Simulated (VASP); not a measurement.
# Re: relaxation of the atoms with LDA

Re, a slab with vacuum:

```
CELL_PARAMETERS angstrom
2.76785 0.00000 0.00000
-1.38392 2.39703 0.00000
0.00000 0.00000 23.92953
ATOMIC_POSITIONS crystal
Re 0.66667 0.33333 0.31342
Re 0.00000 0.00000 0.40665
Re 0.66667 0.33333 0.50000
Re 0.33333 0.66667 0.59335
Re 0.66667 0.33333 0.68658
```

The slab is cut from a database's or a generator's crystal, which needn't be the stable form of the element.

```
Program                   : VASP 6.6.1
Task                      : relaxation of the atoms
Functional                : LDA
Potentials or basis       : VASP PAW LDA potentials, release 64 (Re)
Cutoff                    : 520 eV
k mesh                    : 8 × 8 × 1
Occupations               : fermi-dirac, width 0.05 eV
Spin                      : no spin polarisation
Dipole correction         : yes
Atoms held fixed (from 0) : [0, 1]
Further INCAR settings    : ALGO = Fast; EDIFF = 1e-07; IBRION = 2; EDIFFG = -0.01; NSW = 40
```

```yaml
Energy_gained_by_relaxing: 31.6 meV/atom
Ionic_steps: 12
```

The path:
```csv
step,energy change (eV),largest force (eV/Å),pressure (GPa)
1,0.0000,1.6725,-10.10
2,-0.1330,1.5936,-8.60
3,-0.1338,1.5877,-8.44
4,-0.1391,1.5764,-8.26
5,-0.1508,1.5391,-7.70
6,-0.1541,1.4626,-6.51
7,-0.1561,1.4920,-6.98
8,-0.1574,1.4828,-6.85
9,-0.1580,1.4313,-6.91
10,-0.1580,1.4298,-6.90
11,-0.1580,1.4281,-6.86
12,-0.1580,1.4290,-6.89
```

Final structure:
```yaml
crystal:
  lattice:
    - [2.76785, 0.00000, 0.00000]
    - [-1.38392, 2.39703, 0.00000]
    - [0.00000, 0.00000, 23.92953]
  atoms:
    - { symbol: Re, position: [0.66667, 0.33333, 0.31342] }
    - { symbol: Re, position: [0.00000, 0.00000, 0.40665] }
    - { symbol: Re, position: [0.66667, 0.33333, 0.49796] }
    - { symbol: Re, position: [0.33333, 0.66667, 0.59244] }
    - { symbol: Re, position: [0.66667, 0.33333, 0.67890] }
```

Levels at points of the mesh, in eV from the Fermi level:
```
           k point  band 14  band 15  band 16  band 17  band 18  band 19  band 20  band 21
(0.00, 0.00, 0.00)    -1.62    -1.39    -1.29    -1.29    -1.03    -1.03     0.01     0.68
(0.50, 0.00, 0.00)    -0.62    -0.20     0.47     1.08     2.22     2.35     2.68     3.53
```

It took 16 min on 1 thread of Intel(R) Xeon(R) Platinum 8488C (Sapphire Rapids) (shared host), peak memory 0.24 GiB.

Caveat: the bands computed are all filled at some k points, so no gap is given. Spin-orbit coupling is left out, which matters for the levels of Re.

A closer look at the VASP input:

The output of the VASP run above holds a warning:

```
Your highest band is occupied at some k-points! Unless you are
performing a calculation for an insulator or semiconductor, without
unoccupied bands, you have included TOO FEW BANDS!! Please increase
the parameter NBANDS in file INCAR to ensure that the highest band
is unoccupied at all k-points. It is always recommended to include
a few unoccupied bands to accelerate the convergence of
molecular-dynamics runs (even for insulators or semiconductors),
since the presence of unoccupied bands improves wavefunction
prediction and helps to suppress 'band-crossings'.
```

With 21 bands the highest one wasn't always empty. A run without an empty band can't tell whether further states should be occupied, and if they should, its results are off.

So the calculation was run again with this line in the INCAR, and nothing else changed:

```
NBANDS = 30
```

The warning no longer appears.

|  | first run | second run |
| --- | --- | --- |
| pressure (GPa) | -6.89 | -6.89 |

Here the values hardly move, which could only be known by checking.

Both runs used VASP 6.6.1, the later one in a build with local bug fixes. The second took 7.9 min on one core of an Intel Xeon 6975P-C, on a shared host.

Launch command:

```sh
cat potpaw_LDA.64/Re/POTCAR > POTCAR
mpirun -np 1 vasp_std > vasp.out
```
